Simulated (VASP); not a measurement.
The system is SnTe.

```
Sn Te
1.0
     0.00000    3.15085    3.15085
     3.15085    0.00000    3.15085
     3.15085    3.15085    0.00000
Sn Te
1 1
Direct
  0.00000 0.00000 0.00000
  0.50000 0.50000 0.50000
```

| Property | Result |
| --- | --- |
| Program | VASP 6.6.1 |
| Task | relaxation of cell and atoms |
| Functional | PBE |
| Potentials or basis | VASP PAW PBE potentials, recommended |
| Cutoff | 200 eV |
| k mesh | 8 × 8 × 8 |
| Occupations | gaussian, width 0.02 eV |
| Spin | no spin polarisation |

At the start: pressure -5.9 GPa; volume 31.28 Å³/atom.

Problem. How do energy, volume and symmetry change on relaxing?

Solution. After 4 steps the energy has fallen by 31.3 meV/atom and the volume is 29.59 Å³/atom (-5.4 %); space group Fm-3m (No. 225).

The path:
| step | energy change (eV) | largest force (eV/Å) | pressure (GPa) | volume (Å³) |
| --- | --- | --- | --- | --- |
| 1 | 0.0000 | 0.0000 | -5.87 | 62.56 |
| 2 | 0.1833 | 0.0000 | 12.76 | 52.75 |
| 3 | -0.0626 | 0.0000 | -0.17 | 59.27 |
| 4 | -0.0626 | 0.0000 | 0.01 | 59.17 |

Final structure:
```xyz
2
Lattice="0.0000 3.0929 3.0929 3.0929 0.0000 3.0929 3.0929 3.0929 0.0000" Properties=species:S:1:pos:R:3 pbc="T T T"
Sn    3.0929    3.0929    0.0000
Te    3.0929    3.0929    3.0929
```

Cost: the PBE cell relaxation behind this (2 atoms in its input) needed 17 s (wall time) on one MPI rank of Intel Xeon 6975P-C (Granite Rapids). Launch command: `mpirun -np 1 vasp_std > vasp.out`. The host was shared, so the time is rough.

Refining the calculation:

There is a fault in the input of the VASP run above. ENCUT = 200 eV lies below the default cutoff (ENMAX) of the Sn_d potential. An incomplete basis shows most in the stress, where it acts as a false pressure (Pulay stress), and so also in a relaxed cell. The usual choice for stresses is about 1.3 times the largest ENMAX.

The run was repeated with this line in the INCAR, and nothing else changed:

```
ENCUT = 320
```

|  | first run | second run |
| --- | --- | --- |
| relaxed volume per atom (Å³) | 29.59 | 32.77 |
| relaxed length of the first cell vector (Å) | 4.374 | 4.526 |

With the change the relaxed volume per atom grows by 3.18 Å³ (11 %). As far as this setting goes, the second run's values are the better ones. The other settings and the input cell are as before, and weren't tested.

Both runs used VASP 6.6.1, the later one in a build with local bug fixes that don't change this comparison. The second took 35 s on one core of an Intel Xeon 6975P-C, on a shared host.
